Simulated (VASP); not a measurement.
The system is MgCdO.

```
Mg Cd O
1.0
     3.77915    0.00000    0.00000
    -1.88957    3.27284    0.00000
     0.00000    0.00000    3.70049
Mg Cd O
1 1 1
Direct
  0.00000 0.00000 0.50000
  0.33333 0.66667 0.00000
  0.66667 0.33333 0.00000
```

Base run:

```yaml
Program: VASP 6.6.1
Functional: PBE
Potentials_or_basis: VASP PAW PBE potentials, release 64 (Mg_sv, Cd_sv_GW, O)
Cutoff: 600 eV
k_mesh: 6 × 6 × 6
Occupations: gaussian, width 0.1 eV
Spin: no spin polarisation
```

Its results: band gap on the k mesh zero (band 18 reaches 6.29 eV, above the bottom of band 19 at 5.10 eV); pressure 10.1 GPa.

Question: The run is repeated on the same cell with these changes: potentials or basis from VASP PAW PBE potentials, release 64 (Mg_sv, Cd_sv_GW, O) to VASP PAW PBE potentials, release 64 (Mg, Cd, O); cutoff from 600 eV to 520 eV; further incar settings from ALGO = Normal; EDIFF = 1e-06; NBANDS = 25 to ALGO = Normal; EDIFF = 1e-06; NBANDS = 17; valence electrons from 36 to 20. What comes out?

Answer: Band gap on the k mesh zero (band 10 reaches 4.75 eV, above the bottom of band 11 at 3.54 eV); pressure 11.4 GPa.

Caveats: the cutoff is under 1.25 times the usual one of these potentials, so pressure, stress and relaxed cells hold a basis-set (Pulay) error (some runs).

A second look at the settings:

A setting needs another look in one of the VASP runs behind these results (MgCdO, PBE, 6×6×6 mesh, Mg_sv Cd_sv_GW). ENCUT = 600 eV leaves little margin over the default cutoff (ENMAX) of the Mg_sv potential. An incomplete basis shows most in the stress, where it acts as a false pressure (Pulay stress), and so also in a relaxed cell. The usual choice for stresses is about 1.3 times the largest ENMAX.

So the calculation was run again with this line in the INCAR, all else as before:

```
ENCUT = 650
```

|  | first run | second run |
| --- | --- | --- |
| pressure (GPa) | 10.12 | 10.26 |

Here the values hardly move, which could only be known by checking.

Both runs used VASP 6.6.1, the later one in a build with local bug fixes that don't change this comparison. The second took 37 s on one core of an Intel Xeon Platinum 8375C, on a shared host.

The runs were started with `mpirun -np 1 vasp_std > vasp.out`.
